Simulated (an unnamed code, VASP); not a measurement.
# Cross-check of GaAs between VASP and the unnamed code, part 2 of 3

One calculation is typed for both programs; each brings its own data sets. How far apart do they land? The cell is taken from a series of runs on this material, whose earlier steps may have relaxed, scaled, displaced or heated it; both programs get it as it stands.

VASP 6.6.1 and the unnamed code.

So far: The structure; the unnamed code: zone-centre phonons, LDA.

### 3. VASP: zone-centre phonons, LDA

Level of this step: LDA; plane waves and PAW (Ga_d, As) (VASP).

The same cell, functional (in two slightly different forms), mesh and smearing now go to VASP, with its own data sets.

Lines of VASP's logs that name or quote its potential files are left out.

Input file INCAR:

```
SYSTEM = GaAs
PREC = Accurate
ENCUT = 500
EDIFF = 1E-08
NELM = 120
ISMEAR = 0
SIGMA = 0.02
LREAL = .FALSE.
ALGO = Normal
GGA = PW92
NBANDS = 15
LORBIT = 11
LWAVE = .FALSE.
LCHARG = .FALSE.
ISIF = 2
IBRION = 8
LEPSILON = .TRUE.
LASPH = .TRUE.
GGA_COMPAT = .FALSE.
EFERMI = MIDGAP
KPAR = 2
```

Input file POSCAR:

```
GaAs
1.0
    0.0000000000      2.8384298852      2.8384298852
    2.8384298852      0.0000000000      2.8384298852
    2.8384298852      2.8384298852      0.0000000000
Ga As
1 1
Direct
    0.0000000000      0.0000000000      0.0000000000
    0.7500000000      0.7500000000      0.7500000000
```

Input file KPOINTS:

```
Automatic mesh
0
Gamma
12 12 12
0 0 0
```

Potentials, in the order of the species: Ga_d and As (LDA family, release 64).

Command:

```bash
mpirun -np 2 vasp_std
```

The log of the run:

```text
[banner, memory and clock lines left out]
running    2 mpi-ranks, on    1 nodes
 distrk:  each k-point on    1 cores,    2 groups
 distr:  one band on    1 cores,    1 groups

 POSCAR found type information on POSCAR GaAs
 POSCAR found :  2 types and       2 ions
|                                                                             |
|               ----> ADVICE to this user running VASP <----                  |
|                                                                             |
|     You enforced a specific xc type in the INCAR file but a different       |
|     [... a line on the potential file left out ...]
|     I HOPE YOU KNOW WHAT YOU ARE DOING!                                     |
|                                                                             |

 LDA part: xc-table for (Slater(with rela. corr.)+PW92), standard interpolation
 POSCAR, INCAR and KPOINTS ok, starting setup
 FFT: planning ... GRIDC
 FFT: planning ... GRID_SOFT
 FFT: planning ... GRID
 WAVECAR not read
 entering main loop
       N       E                     dE             d eps       ncg     rms          rms(c)
DAV:   1     0.808911704023E+02    0.80891E+02   -0.90089E+03  2200   0.161E+03
DAV:   2    -0.344878965134E+01   -0.84340E+02   -0.80778E+02  2489   0.311E+02
DAV:   3    -0.974542674653E+01   -0.62966E+01   -0.62757E+01  2615   0.683E+01
DAV:   4    -0.984437698134E+01   -0.98950E-01   -0.98935E-01  2610   0.963E+00
DAV:   5    -0.984590752731E+01   -0.15305E-02   -0.15305E-02  2735   0.108E+00    0.293E+00
DAV:   6    -0.966656701320E+01    0.17934E+00   -0.22723E-01  3345   0.843E+00    0.171E+00
DAV:   7    -0.962763623691E+01    0.38931E-01   -0.61252E-02  3063   0.187E+00    0.520E-01
DAV:   8    -0.962436379035E+01    0.32724E-02   -0.85569E-03  2699   0.106E+00    0.958E-02
DAV:   9    -0.962434406199E+01    0.19728E-04   -0.68823E-04  2700   0.348E-01    0.425E-02
DAV:  10    -0.962435006765E+01   -0.60057E-05   -0.37520E-05  3213   0.598E-02    0.223E-02
DAV:  11    -0.962435498476E+01   -0.49171E-05   -0.65166E-06  2510   0.404E-02    0.206E-03
DAV:  12    -0.962435488323E+01    0.10153E-06   -0.43183E-07  3066   0.932E-03    0.176E-03
DAV:  13    -0.962435488406E+01   -0.83401E-09   -0.71598E-08  2678   0.204E-03
   1 F= -.96243549E+01 E0= -.96243549E+01  d E =-.906219E-20
 Linear response reoptimize wavefunctions to high precision
DAV:   1    -0.962435488432E+01   -0.26057E-09   -0.11064E-09  2171   0.275E-04
DAV:   2    -0.962435488436E+01   -0.37289E-10   -0.10800E-10  1549   0.108E-04
 Linear response G [H, r] |phi>, progress :
  Direction:   1
       N       E                     dE             d eps       ncg     rms
RMM:   1    -0.419203914553E+02   -0.41920E+02    0.23369E+02  2538   0.226E+02
RMM:   2    -0.533352858249E+02   -0.11415E+02   -0.38462E+01  4449   0.348E+01
RMM:   3    -0.541310352132E+02   -0.79575E+00   -0.23516E+00  4299   0.830E+00
RMM:   4    -0.541889095305E+02   -0.57874E-01   -0.31551E-01  4615   0.257E+00
RMM:   5    -0.541806201647E+02    0.82894E-02   -0.42046E-02  4648   0.650E-01
RMM:   6    -0.541788603402E+02    0.17598E-02   -0.80246E-03  4772   0.204E-01
RMM:   7    -0.541784810584E+02    0.37928E-03   -0.29106E-03  4842   0.699E-02
RMM:   8    -0.541782845498E+02    0.19651E-03   -0.75391E-04  4920   0.276E-02
RMM:   9    -0.541782291150E+02    0.55435E-04   -0.17225E-04  4835   0.127E-02
RMM:  10    -0.541781844960E+02    0.44619E-04    0.27943E-04  4693   0.686E-03
RMM:  11    -0.541782021620E+02   -0.17666E-04    0.10373E-04  4150   0.450E-03
RMM:  12    -0.541782099480E+02   -0.77860E-05    0.26116E-05  3605   0.357E-03
RMM:  13    -0.541782116683E+02   -0.17204E-05    0.89502E-06  3004   0.311E-03
RMM:  14    -0.541782150410E+02   -0.33726E-05   -0.24775E-05  2754   0.298E-03
RMM:  15    -0.541782144422E+02    0.59881E-06   -0.18800E-05  2642   0.284E-03
RMM:  16    -0.541782136701E+02    0.77204E-06   -0.11086E-05  2560   0.282E-03
RMM:  17    -0.541782153266E+02   -0.16565E-05   -0.27557E-05  2469   0.280E-03
 Linear response G [H, r] |phi>, progress :
  Direction:   2
       N       E                     dE             d eps       ncg     rms
RMM:   1    -0.413982635017E+02   -0.41398E+02    0.20558E+02  2574   0.226E+02
RMM:   2    -0.555874390941E+02   -0.14189E+02   -0.31761E+01  4441   0.338E+01
RMM:   3    -0.569843149425E+02   -0.13969E+01   -0.23271E+00  4300   0.813E+00
RMM:   4    -0.570440027082E+02   -0.59688E-01   -0.27974E-01  4581   0.249E+00
RMM:   5    -0.570386142110E+02    0.53885E-02   -0.41702E-02  4584   0.629E-01
RMM:   6    -0.570368667694E+02    0.17474E-02   -0.77554E-03  4691   0.190E-01
RMM:   7    -0.570365061497E+02    0.36062E-03   -0.30039E-03  4779   0.636E-02
RMM:   8    -0.570363090093E+02    0.19714E-03   -0.84802E-04  4836   0.239E-02
RMM:   9    -0.570362574975E+02    0.51512E-04   -0.31321E-04  4782   0.106E-02
[...]
N       E                     dE             d eps       ncg     rms          rms(c)
RMM:   1    -0.396973221028E+00   -0.39697E+00    0.80845E+00  2325   0.912E+00
RMM:   2    -0.766382672835E+01   -0.72669E+01    0.46492E-01  4201   0.203E+00
RMM:   3    -0.773189035016E+01   -0.68064E-01   -0.36564E-02  4534   0.604E-01
RMM:   4    -0.773245475048E+01   -0.56440E-03   -0.85952E-04  4596   0.121E-01
[...]
RMM:  13    -0.722802664262E+01   -0.53198E-06    0.23437E-07  8248   0.102E-04    0.463E-06
 change of polarisation eV/A/(eV/A) component  1 :    14.186     1.170     0.538
 dielectric tensor                  component  1 :    57.124     4.628     2.128
 Linear response to external field, progress :
  Direction:   2
       N       E                     dE             d eps       ncg     rms          rms(c)
RMM:   1    -0.367408753772E+00   -0.36741E+00    0.58799E+00  9056   0.812E+00
RMM:   2    -0.712936530850E+01   -0.67620E+01    0.46162E-01 16273   0.185E+00    0.211E+00
RMM:   3    -0.714704253065E+01   -0.17677E-01   -0.33790E-02 16729   0.114E+00    0.125E+00
RMM:   4    -0.722424295462E+01   -0.77200E-01   -0.39409E-02 16674   0.134E+00    0.102E-01
RMM:   5    -0.722269941764E+01    0.15435E-02   -0.26716E-03 16700   0.366E-01    0.521E-02
RMM:   6    -0.722734731814E+01   -0.46479E-02   -0.22270E-04 17545   0.102E-01    0.146E-02
RMM:   7    -0.722779266437E+01   -0.44535E-03   -0.50972E-06 17174   0.292E-02    0.360E-03
RMM:   8    -0.722805161860E+01   -0.25895E-03   -0.48317E-06 17511   0.100E-02    0.667E-04
RMM:   9    -0.722803535886E+01    0.16260E-04    0.48438E-07 17902   0.359E-03    0.317E-04
RMM:  10    -0.722802622785E+01    0.91310E-05   -0.16204E-07 17571   0.134E-03    0.542E-05
RMM:  11    -0.722802654822E+01   -0.32038E-06    0.34999E-07 17201   0.525E-04    0.355E-05
RMM:  12    -0.722802822178E+01   -0.16736E-05    0.17224E-07 15011   0.221E-04    0.109E-05
RMM:  13    -0.722802874483E+01   -0.52305E-06    0.29314E-07  8274   0.103E-04    0.479E-06
 change of polarisation eV/A/(eV/A) component  2 :     1.077    14.186     0.538
 dielectric tensor                  component  2 :     4.261    57.124     2.131
 Linear response to external field, progress :
  Direction:   3
       N       E                     dE             d eps       ncg     rms          rms(c)
RMM:   1    -0.363372103098E+00   -0.36337E+00    0.59203E+00  9054   0.811E+00
RMM:   2    -0.712865600729E+01   -0.67653E+01    0.46873E-01 16272   0.185E+00    0.211E+00
RMM:   3    -0.714735116589E+01   -0.18695E-01   -0.37462E-02 16731   0.114E+00    0.125E+00
RMM:   4    -0.722422323877E+01   -0.76872E-01   -0.39100E-02 16663   0.134E+00    0.102E-01
RMM:   5    -0.722270022455E+01    0.15230E-02   -0.26536E-03 16701   0.366E-01    0.524E-02
RMM:   6    -0.722735219663E+01   -0.46520E-02   -0.23159E-04 17543   0.102E-01    0.147E-02
RMM:   7    -0.722779197235E+01   -0.43978E-03   -0.68398E-06 17178   0.292E-02    0.360E-03
RMM:   8    -0.722805163391E+01   -0.25966E-03   -0.68928E-06 17489   0.100E-02    0.669E-04
RMM:   9    -0.722803522600E+01    0.16408E-04    0.50466E-07 17909   0.359E-03    0.323E-04
RMM:  10    -0.722802591001E+01    0.93160E-05   -0.26139E-07 17565   0.134E-03    0.546E-05
RMM:  11    -0.722802626819E+01   -0.35818E-06    0.40814E-07 17231   0.526E-04    0.357E-05
RMM:  12    -0.722802793133E+01   -0.16631E-05    0.16776E-07 15077   0.222E-04    0.109E-05
RMM:  13    -0.722802845281E+01   -0.52149E-06    0.26418E-07  8324   0.102E-04    0.501E-06
 change of polarisation eV/A/(eV/A) component  3 :     0.898     0.810    14.186
 dielectric tensor                  component  3 :     3.551     3.203    57.124
 Linear response DOF=           2
 Linear response progress:
  Degree of freedom:   1/  2
       N       E                     dE             d eps       ncg     rms          rms(c)
RMM:   1    -0.167111001733E+00   -0.16711E+00    0.99326E-02 10618   0.843E+00
RMM:   2    -0.165555745191E+00    0.15553E-02   -0.25386E-02 16025   0.135E+00    0.430E-02
RMM:   3    -0.165765542208E+00   -0.20980E-03   -0.35902E-03 16722   0.400E-01    0.270E-02
RMM:   4    -0.165595788255E+00    0.16975E-03   -0.14785E-03 17747   0.175E-01    0.946E-03
RMM:   5    -0.165592215732E+00    0.35725E-05   -0.70664E-05 17316   0.409E-02    0.356E-03
RMM:   6    -0.165590266242E+00    0.19495E-05   -0.26141E-05 17355   0.151E-02    0.492E-04
RMM:   7    -0.165586323634E+00    0.39426E-05   -0.11224E-05 17225   0.628E-03    0.277E-04
RMM:   8    -0.165587087752E+00   -0.76412E-06   -0.69456E-06 17324   0.266E-03    0.777E-05
RMM:   9    -0.165587265393E+00   -0.17764E-06   -0.31816E-06 17114   0.117E-03    0.294E-05
RMM:  10    -0.165587285104E+00   -0.19711E-07   -0.20796E-06 17716   0.541E-04    0.152E-05
RMM:  11    -0.165587206187E+00    0.78916E-07   -0.10531E-06 16946   0.246E-04    0.511E-06
RMM:  12    -0.165587138131E+00    0.68056E-07   -0.54097E-07 17241   0.123E-04    0.355E-06
RMM:  13    -0.165587153137E+00   -0.15005E-07   -0.28704E-07 17106   0.659E-05    0.545E-07
RMM:  14    -0.165587147519E+00    0.56172E-08   -0.17755E-07 17301   0.377E-05    0.409E-07
RMM:  15    -0.165587143818E+00    0.37014E-08   -0.13065E-07 13951   0.242E-05    0.142E-07
RMM:  16    -0.165587139260E+00    0.45579E-08   -0.65130E-08 12486   0.182E-05    0.523E-08
 first order change of Fermi-energy   0.10222E+01
 force on displaced ion       1 direction 1 :  -8.749   0.000   0.000
 Born effective charge ion    1 direction 1 :   2.159   0.000   0.000
 Linear response progress:
  Degree of freedom:   2/  2
       N       E                     dE             d eps       ncg     rms          rms(c)
RMM:   1    -0.451663642675E-01   -0.45166E-01    0.62101E-02 18695   0.148E+00
RMM:   2    -0.444861255277E-01    0.68024E-03   -0.40762E-03 15002   0.383E-01    0.806E-02
RMM:   3    -0.444270834511E-01    0.59042E-04   -0.38482E-04 16885   0.124E-01    0.444E-02
RMM:   4    -0.445690865400E-01   -0.14200E-03   -0.85628E-05 16610   0.546E-02    0.389E-03
RMM:   5    -0.445698670057E-01   -0.78047E-06   -0.86452E-06 17413   0.167E-02    0.225E-03
RMM:   6    -0.445579274316E-01    0.11940E-04   -0.59403E-07 16588   0.514E-03    0.568E-04
RMM:   7    -0.445579511719E-01   -0.23740E-07    0.11640E-08 17175   0.187E-03    0.290E-04
RMM:   8    -0.445569261172E-01    0.10251E-05    0.20092E-08 16643   0.732E-04    0.432E-05
RMM:   9    -0.445568215275E-01    0.10459E-06   -0.67602E-09 17606   0.245E-04    0.142E-05
RMM:  10    -0.445567516859E-01    0.69842E-07   -0.25942E-09 16790   0.937E-05    0.460E-06
RMM:  11    -0.445567471471E-01    0.45387E-08    0.24979E-10 16838   0.383E-05    0.147E-06
 first order change of Fermi-energy  -0.10219E+01
 force on displaced ion       2 direction 1 :  -8.810   0.000   0.000
 Born effective charge ion    2 direction 1 :  -2.284   0.000   0.000
 Born effective charges drift removed
 Linear response finished
```

### A fault in the set-up: too coarse a k mesh for the dielectric tensor

The dielectric tensor of VASP's phonon run in step 3 comes from a 12×12×12 mesh. It converges far more slowly with the k mesh than the energy does, because the transitions with the least energy weigh most and often lie in a small part of the zone. VASP doesn't warn of that, so only denser meshes can show it.

The rerun has a denser mesh (without the modes, to save time). Changes to INCAR:

```diff
-IBRION = 8
-KPAR = 2
```

KPOINTS:

```
Automatic mesh
0
Gamma
48 48 48
0 0 0
```

VASP rounds the bands to 16 for these ranks. The runs of the test:

| run | k mesh | ε∞ xx |
| --- | --- | --- |
| first run | 12×12×12 | 57.124 |
| the same again | 12×12×12 | 57.124 |
| test | 18×18×18 | 27.048 |
| test | 24×24×24 | 19.929 |
| test | 36×36×36 | 16.447 |
| rerun | 48×48×48 | 15.688 |

The series hasn't fully settled: in its last step ε∞ xx goes from 16.447 to 15.688 (-4.6 %), so the rerun's values aren't final. The first run was on 2 MPI ranks of Intel Xeon 6975P-C (Granite Rapids), shared host. The new runs used another build of VASP 6.6.1, and the rerun was on 8 MPI ranks of AMD EPYC (Zen 3) in a virtual machine, shared host.

ε∞ xx goes from 57.124 to 15.688 (-72.5 %). The new values replace the first ones. Whatever else rests on the first run is still printed as it gave it, and may be off too.

(Part 2 of 3 ends here.)

[Lines on the potential files, build, host, timing and source positions are cut from VASP's logs without a mark.]

[Logs are printed without paths, hosts, clocks, repeated set-up lines and the standing remarks that a program may print on its own settings, such as how far it seeks lower states.]

[Hosts, paths, dates, database ids (printed as entryN), source tags and the programs' standing remarks are cut or masked in the printed files.]
